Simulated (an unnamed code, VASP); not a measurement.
# W2N in two plane-wave programs, part 2 of 3

Aim: how closely do two programs agree when they are given the same cell, functional and k mesh? The cell is taken from a series of runs on this material, whose earlier steps may have relaxed, scaled, displaced or heated it; both programs get it as it stands.

VASP 6.6.1 and the unnamed code.

So far: Set-up; the unnamed code: zone-centre phonons, PBE.

### 3. VASP: zone-centre phonons, PBE

Level of this step: PBE, no spin polarisation; plane waves and PAW (N, W) (VASP).

The same cell, functional, mesh and smearing now go to VASP, with its own data sets.

Lines of VASP's logs that name or quote its potential files are left out.

The input, INCAR:

```
SYSTEM = W2N
PREC = Accurate
ENCUT = 600
EDIFF = 1E-08
NELM = 120
ISMEAR = 1
SIGMA = 0.2
LREAL = .FALSE.
ALGO = Normal
GGA = PE
NBANDS = 14
LASPH = .TRUE.
LORBIT = 11
LWAVE = .FALSE.
LCHARG = .FALSE.
ISIF = 2
LDIPOL = .TRUE.
IDIPOL = 3
DIPOL = 0.5 0.5 0.338
LVHAR = .TRUE.
IBRION = 8
GGA_COMPAT = .FALSE.
NELMDL = -8
KPAR = 2
```

The input, POSCAR:

```
W2N
1.0
    2.7796736243      0.0000000000      0.0000000000
   -1.3898368121      2.3591226134      0.0000000000
    0.0000000000      0.0000000000     29.6237063742
N W
1 2
Direct
    0.0000000000      0.0000000000      0.3375674831
    0.3350420040      0.6700840080      0.3873220261
    0.6649579960      0.3299159920      0.2878129401
```

The input, KPOINTS:

```
Automatic mesh
0
Gamma
18 18 1
0 0 0
```

Potentials, in the order of the species: N and W (PBE family, release 64).

Command:

```sh
$ mpirun -np 2 vasp_std
```

The program printed:

```text
[banner, memory and clock lines left out]
running    2 mpi-ranks, on    1 nodes
 distrk:  each k-point on    1 cores,    2 groups
 distr:  one band on    1 cores,    1 groups

 POSCAR found type information on POSCAR N W
 POSCAR found :  2 types and       3 ions
 LDA part: xc-table for (Slater+PW92), standard interpolation
 POSCAR, INCAR and KPOINTS ok, starting setup
 FFT: planning ... GRIDC
 FFT: planning ... GRID_SOFT
 FFT: planning ... GRID
 WAVECAR not read
 entering main loop
       N       E                     dE             d eps       ncg     rms          rms(c)
DAV:   1     0.128659531847E+03    0.12866E+03   -0.60280E+03  2548   0.962E+02
DAV:   2    -0.181954693483E+02   -0.14686E+03   -0.13924E+03  4518   0.200E+02
DAV:   3    -0.345081950308E+02   -0.16313E+02   -0.15946E+02  3606   0.817E+01
DAV:   4    -0.350242920801E+02   -0.51610E+00   -0.50967E+00  3620   0.166E+01
DAV:   5    -0.350390848404E+02   -0.14793E-01   -0.14776E-01  3656   0.232E+00
DAV:   6    -0.350397630184E+02   -0.67818E-03   -0.67805E-03  3878   0.399E-01
DAV:   7    -0.350397694544E+02   -0.64360E-05   -0.64350E-05  3656   0.383E-02
DAV:   8    -0.350397696512E+02   -0.19676E-06   -0.19685E-06  3812   0.483E-03    0.332E+01
DAV:   9    -0.319787193086E+02    0.30611E+01   -0.14191E+01  3836   0.274E+01    0.132E+01
DAV:  10    -0.316163133210E+02    0.36241E+00   -0.25211E+00  3526   0.132E+01    0.771E+00
DAV:  11    -0.314993866573E+02    0.11693E+00   -0.55360E-01  3610   0.620E+00    0.109E+00
DAV:  12    -0.314907382821E+02    0.86484E-02   -0.43149E-02  3304   0.168E+00    0.641E-01
DAV:  13    -0.314900545798E+02    0.68370E-03   -0.36394E-03  3478   0.439E-01    0.835E-02
DAV:  14    -0.314899032859E+02    0.15129E-03   -0.31285E-04  3478   0.148E-01    0.487E-02
[...]
DAV:  22    -0.314900013416E+02   -0.59357E-05   -0.24207E-07  2926   0.145E-03    0.234E-04
DAV:  23    -0.314900044618E+02   -0.31202E-05   -0.81943E-08  2630   0.635E-04    0.142E-04
DAV:  24    -0.314900059149E+02   -0.14531E-05   -0.41857E-08  2602   0.472E-04    0.135E-04
DAV:  25    -0.314900063777E+02   -0.46276E-06   -0.72222E-09  2234   0.256E-04    0.937E-05
DAV:  26    -0.314900065245E+02   -0.14681E-06   -0.21371E-09  1972   0.144E-04    0.969E-05
DAV:  27    -0.314900065511E+02   -0.26625E-07   -0.29459E-10  1622   0.673E-05    0.118E-05
DAV:  28    -0.314900065694E+02   -0.18256E-07   -0.19130E-10  1658   0.535E-05    0.776E-06
DAV:  29    -0.314900065729E+02   -0.34925E-08   -0.17876E-11  1406   0.250E-05
   1 F= -.31490007E+02 E0= -.31490549E+02  d E =0.162670E-02
 Linear response reoptimize wavefunctions to high precision
DAV:   1    -0.314900065748E+02   -0.19040E-08    0.64084E-12  1760   0.149E-05
DAV:   2    -0.314900065747E+02    0.90949E-11    0.20786E-11  1412   0.576E-06
 Linear response DOF=           6
 Linear response progress:
  Degree of freedom:   1/  6
       N       E                     dE             d eps       ncg     rms          rms(c)
RMM:   1    -0.224665448827E+00   -0.22467E+00    0.18524E-01  5697   0.316E+00
RMM:   2    -0.224505353651E+00    0.16010E-03   -0.95956E-03  4107   0.679E-01    0.242E-01
RMM:   3    -0.225658692382E+00   -0.11533E-02   -0.12264E-03  4219   0.201E-01    0.132E-01
RMM:   4    -0.227295770882E+00   -0.16371E-02   -0.53752E-04  3907   0.151E-01    0.264E-02
RMM:   5    -0.227250148699E+00    0.45622E-04   -0.36844E-05  4599   0.401E-02    0.396E-03
RMM:   6    -0.227197617524E+00    0.52531E-04   -0.23835E-06  4519   0.833E-03    0.921E-04
RMM:   7    -0.227187152720E+00    0.10465E-04   -0.17220E-07  4665   0.178E-03    0.342E-04
RMM:   8    -0.227187245306E+00   -0.92586E-07   -0.59982E-08  4786   0.481E-04    0.946E-05
RMM:   9    -0.227187520709E+00   -0.27540E-06   -0.10054E-07  4785   0.159E-04    0.245E-05
RMM:  10    -0.227187390055E+00    0.13065E-06    0.15996E-07  4925   0.681E-05    0.983E-06
RMM:  11    -0.227187362602E+00    0.27454E-07    0.47353E-09  4678   0.434E-05    0.386E-06
RMM:  12    -0.227187421243E+00   -0.58641E-07   -0.19222E-10  4750   0.331E-05    0.757E-07
RMM:  13    -0.227187424058E+00   -0.28151E-08    0.21225E-08  4545   0.274E-05    0.393E-07
 first order change of Fermi-energy   0.18155E-02
 force on displaced ion       1 direction 1 :  -5.409   0.000   0.000
 Linear response progress:
  Degree of freedom:   2/  6
       N       E                     dE             d eps       ncg     rms          rms(c)
RMM:   1    -0.224979803058E+00   -0.22498E+00    0.17677E-01  5684   0.315E+00
RMM:   2    -0.224336981224E+00    0.64282E-03   -0.96245E-03  4103   0.673E-01    0.240E-01
RMM:   3    -0.225532807898E+00   -0.11958E-02   -0.12066E-03  4197   0.197E-01    0.131E-01
RMM:   4    -0.227319445441E+00   -0.17866E-02   -0.56570E-04  3981   0.153E-01    0.622E-02
RMM:   5    -0.227211041528E+00    0.10840E-03   -0.10986E-04  4293   0.598E-02    0.289E-02
RMM:   6    -0.227145802629E+00    0.65239E-04   -0.11874E-05  4029   0.230E-02    0.287E-03
RMM:   7    -0.227094083740E+00    0.51719E-04   -0.15686E-06  4604   0.606E-03    0.784E-04
RMM:   8    -0.227092405542E+00    0.16782E-05   -0.82528E-08  4621   0.138E-03    0.303E-04
RMM:   9    -0.227091968735E+00    0.43681E-06    0.35053E-08  4804   0.432E-04    0.930E-05
RMM:  10    -0.227092570871E+00   -0.60214E-06   -0.61364E-09  4688   0.164E-04    0.274E-05
[...]
RMM:  10    -0.272041941408E+00   -0.22125E-04   -0.14205E-06  4412   0.350E-03    0.733E-04
RMM:  11    -0.272049532479E+00   -0.75911E-05   -0.25459E-06  4688   0.227E-03    0.420E-04
RMM:  12    -0.272050162215E+00   -0.62974E-06   -0.62427E-07  4696   0.146E-03    0.250E-04
RMM:  13    -0.272047288614E+00    0.28736E-05   -0.59824E-07  4679   0.107E-03    0.218E-04
RMM:  14    -0.272045251201E+00    0.20374E-05    0.76794E-08  4626   0.508E-04    0.100E-04
RMM:  15    -0.272043590696E+00    0.16605E-05   -0.19030E-07  4622   0.389E-04    0.404E-05
RMM:  16    -0.272042914580E+00    0.67612E-06    0.17050E-07  4541   0.175E-04    0.210E-05
RMM:  17    -0.272042525779E+00    0.38880E-06   -0.55421E-08  4559   0.125E-04    0.613E-06
RMM:  18    -0.272042548796E+00   -0.23016E-07   -0.68642E-08  4724   0.517E-05    0.660E-06
RMM:  19    -0.272042648058E+00   -0.99263E-07   -0.95857E-09  4347   0.519E-05    0.818E-06
RMM:  20    -0.272042818500E+00   -0.17044E-06   -0.43659E-08  4672   0.319E-05    0.543E-06
RMM:  21    -0.272042987985E+00   -0.16949E-06   -0.26559E-08  4146   0.295E-05    0.238E-06
RMM:  22    -0.272043059953E+00   -0.71968E-07   -0.33864E-08  4353   0.250E-05    0.507E-07
RMM:  23    -0.272043078074E+00   -0.18121E-07   -0.32138E-08  4097   0.218E-05    0.471E-07
RMM:  24    -0.272043078868E+00   -0.79408E-09   -0.33533E-08  2906   0.206E-05    0.178E-07
 first order change of Fermi-energy   0.81583E-02
 force on displaced ion       1 direction 3 :  -0.000  -0.146 -13.179
 Linear response progress:
  Degree of freedom:   4/  6
       N       E                     dE             d eps       ncg     rms          rms(c)
RMM:   1    -0.109538004107E+00   -0.10954E+00   -0.97091E-02  7670   0.203E+00
RMM:   2    -0.106873816965E+00    0.26642E-02   -0.38595E-03  7050   0.414E-01    0.193E-01
RMM:   3    -0.105799515947E+00    0.10743E-02   -0.56728E-04  7488   0.131E-01    0.114E-01
RMM:   4    -0.105184800042E+00    0.61472E-03   -0.62081E-04  7402   0.151E-01    0.191E-02
RMM:   5    -0.105202484622E+00   -0.17685E-04   -0.31660E-05  8383   0.222E-02    0.120E-02
RMM:   6    -0.105196043152E+00    0.64415E-05   -0.57721E-06  7965   0.105E-02    0.299E-03
RMM:   7    -0.105195856009E+00    0.18714E-06   -0.62056E-07  8163   0.304E-03    0.812E-04
RMM:   8    -0.105194524013E+00    0.13320E-05   -0.32566E-07  8751   0.109E-03    0.192E-04
RMM:   9    -0.105194180137E+00    0.34388E-06   -0.26756E-08  8682   0.281E-04    0.726E-05
RMM:  10    -0.105194049841E+00    0.13030E-06    0.25887E-08  8759   0.117E-04    0.180E-05
RMM:  11    -0.105194049178E+00    0.66302E-09    0.20734E-08  8958   0.482E-05    0.684E-06
 first order change of Fermi-energy  -0.15521E-02
 force on displaced ion       2 direction 1 :  -3.948   0.011   0.001
 Linear response progress:
  Degree of freedom:   5/  6
       N       E                     dE             d eps       ncg     rms          rms(c)
RMM:   1    -0.109895031259E+00   -0.10990E+00   -0.98619E-02  4265   0.204E+00
RMM:   2    -0.107115791481E+00    0.27792E-02   -0.38748E-03  3904   0.415E-01    0.196E-01
RMM:   3    -0.105987274865E+00    0.11285E-02   -0.57041E-04  4122   0.133E-01    0.116E-01
RMM:   4    -0.105404534697E+00    0.58274E-03   -0.66620E-04  4127   0.156E-01    0.358E-02
RMM:   5    -0.105372570555E+00    0.31964E-04   -0.59484E-05  4459   0.347E-02    0.224E-02
RMM:   6    -0.105363363728E+00    0.92068E-05   -0.79034E-06  4300   0.145E-02    0.161E-03
RMM:   7    -0.105363320141E+00    0.43588E-07   -0.99938E-07  4767   0.336E-03    0.727E-04
RMM:   8    -0.105362608248E+00    0.71189E-06   -0.30955E-08  4653   0.861E-04    0.388E-04
RMM:   9    -0.105361855407E+00    0.75284E-06   -0.27162E-08  4669   0.475E-04    0.690E-05
RMM:  10    -0.105361762737E+00    0.92670E-07   -0.44688E-08  4920   0.144E-04    0.284E-05
RMM:  11    -0.105361707234E+00    0.55503E-07   -0.28197E-09  4684   0.694E-05    0.760E-06
RMM:  12    -0.105361715362E+00   -0.81280E-08   -0.16989E-08  5039   0.311E-05    0.320E-06
 first order change of Fermi-energy  -0.14789E-01
 force on displaced ion       2 direction 2 :  -0.000  -4.320  -0.224
 Linear response progress:
  Degree of freedom:   6/  6
       N       E                     dE             d eps       ncg     rms          rms(c)
RMM:   1    -0.192264366592E+00   -0.19226E+00    0.11662E-02  6820   0.295E+00
RMM:   2    -0.186068235233E+00    0.61961E-02   -0.17501E-02  4122   0.110E+00    0.876E-01
RMM:   3    -0.555724004954E+00   -0.36966E+00   -0.31011E-01  5586   0.227E+00    0.283E+00
RMM:   4    -0.150755187328E+00    0.40497E+00   -0.15311E-01  4995   0.169E+00    0.316E-01
RMM:   5    -0.150436352634E+00    0.31883E-03   -0.38673E-03  4529   0.311E-01    0.775E-02
RMM:   6    -0.150659117655E+00   -0.22277E-03   -0.18084E-04  4473   0.715E-02    0.278E-02
RMM:   7    -0.150759545775E+00   -0.10043E-03   -0.16871E-05  4512   0.264E-02    0.129E-02
RMM:   8    -0.150816509918E+00   -0.56964E-04   -0.54701E-06  4712   0.105E-02    0.461E-03
RMM:   9    -0.150857784946E+00   -0.41275E-04   -0.84453E-07  4754   0.494E-03    0.257E-03
RMM:  10    -0.150910810133E+00   -0.53025E-04   -0.16074E-06  4524   0.468E-03    0.103E-03
RMM:  11    -0.150918400094E+00   -0.75900E-05   -0.16370E-06  4731   0.244E-03    0.528E-04
RMM:  12    -0.150933938460E+00   -0.15538E-04   -0.26488E-07  4583   0.225E-03    0.286E-04
RMM:  13    -0.150932281664E+00    0.16568E-05   -0.57631E-07  4680   0.112E-03    0.165E-04
RMM:  14    -0.150929721219E+00    0.25604E-05    0.47014E-08  4666   0.938E-04    0.824E-05
[...]
RMM:  18    -0.150926238581E+00    0.11652E-06    0.81637E-08  4522   0.945E-05    0.935E-06
RMM:  19    -0.150926311551E+00   -0.72970E-07    0.30605E-08  4626   0.556E-05    0.770E-06
RMM:  20    -0.150926407907E+00   -0.96356E-07   -0.84964E-09  4608   0.327E-05    0.624E-06
RMM:  21    -0.150926686226E+00   -0.27832E-06    0.83618E-09  4247   0.315E-05    0.369E-06
RMM:  22    -0.150926843263E+00   -0.15704E-06    0.81596E-09  4475   0.250E-05    0.207E-06
RMM:  23    -0.150926919879E+00   -0.76616E-07    0.79440E-09  4351   0.223E-05    0.509E-07
RMM:  24    -0.150926948909E+00   -0.29030E-07    0.71469E-09  4037   0.204E-05    0.233E-07
RMM:  25    -0.150926942806E+00    0.61026E-08    0.67209E-09  2456   0.194E-05    0.107E-07
 first order change of Fermi-energy  -0.33106E+00
 force on displaced ion       2 direction 3 :  -0.000  -0.211 -14.638
 Linear response finished
```

### Correction: the dipole correction in a response run

The input of VASP's phonon run in step 3 combines linear response (IBRION = 8) with the dipole correction (LDIPOL). VASP doesn't warn of that, but in this version the combination can spoil the modes that move atoms along the normal. The modes show it: a free slab can be moved in any direction at no cost, so three of them must be zero, yet only two lie within 10 cm⁻¹ of zero.

The rerun leaves the dipole correction out. Changes to INCAR:

```diff
-LDIPOL = .TRUE.
-IDIPOL = 3
-DIPOL = 0.5 0.5 0.338
-LVHAR = .TRUE.
-KPAR = 2
+KPAR = 16
```

KPAR shares the k points among the ranks. Before and after:

| run | LDIPOL |
| --- | --- |
| first run | on |
| rerun | off |
| finite displacements | on |

The modes in cm⁻¹, with imaginary ones negative and each column sorted, so that a row need not be the same vibration throughout:

| no. | first run | rerun | finite displacements |
| --- | --- | --- | --- |
| 1 | -42.2 | -0.3 | -0.1 |
| 2 | -0.2 | -0.1 | -0.1 |
| 3 | -0.1 | -0.1 | 0.0 |
| 4 | 87.7 | 87.7 | 87.7 |
| 5 | 92.3 | 92.3 | 92.2 |
| 6 | 157.9 | 157.8 | 157.8 |
| 7 | 330.2 | 330.2 | 330.0 |
| 8 | 341.3 | 341.3 | 341.2 |
| 9 | 525.6 | 578.5 | 578.9 |

Finite displacements (IBRION = 6) are an independent check, and do work with the dipole correction. Row by row, the rerun and that check differ by at most 0.4 cm⁻¹. The first run was on 2 MPI ranks of AMD EPYC 7R43 (Zen 3), shared host. The new runs used another build of VASP 6.6.1, on 16 MPI ranks of AMD EPYC (Zen 4) in a virtual machine, shared host.

Row by row, the first run and the rerun differ most at no. 1 (-42.2 against -0.3 cm⁻¹) and no. 9 (525.6 against 578.5 cm⁻¹). The new values replace the first ones. The other numbers above are still those of the first settings.

(Part 2 of 3 ends here.)

[Lines on the potential files, build, host, timing and source positions are cut from VASP's logs without a mark.]

[Logs are printed without paths, hosts, clocks, repeated set-up lines and the standing remarks that a program may print on its own settings, such as how far it seeks lower states.]

[Hosts, paths, dates, database ids (printed as entryN), source tags and the programs' standing remarks are cut or masked in the printed files.]

[VASP runs that did not converge can be left out without a line of their own.]
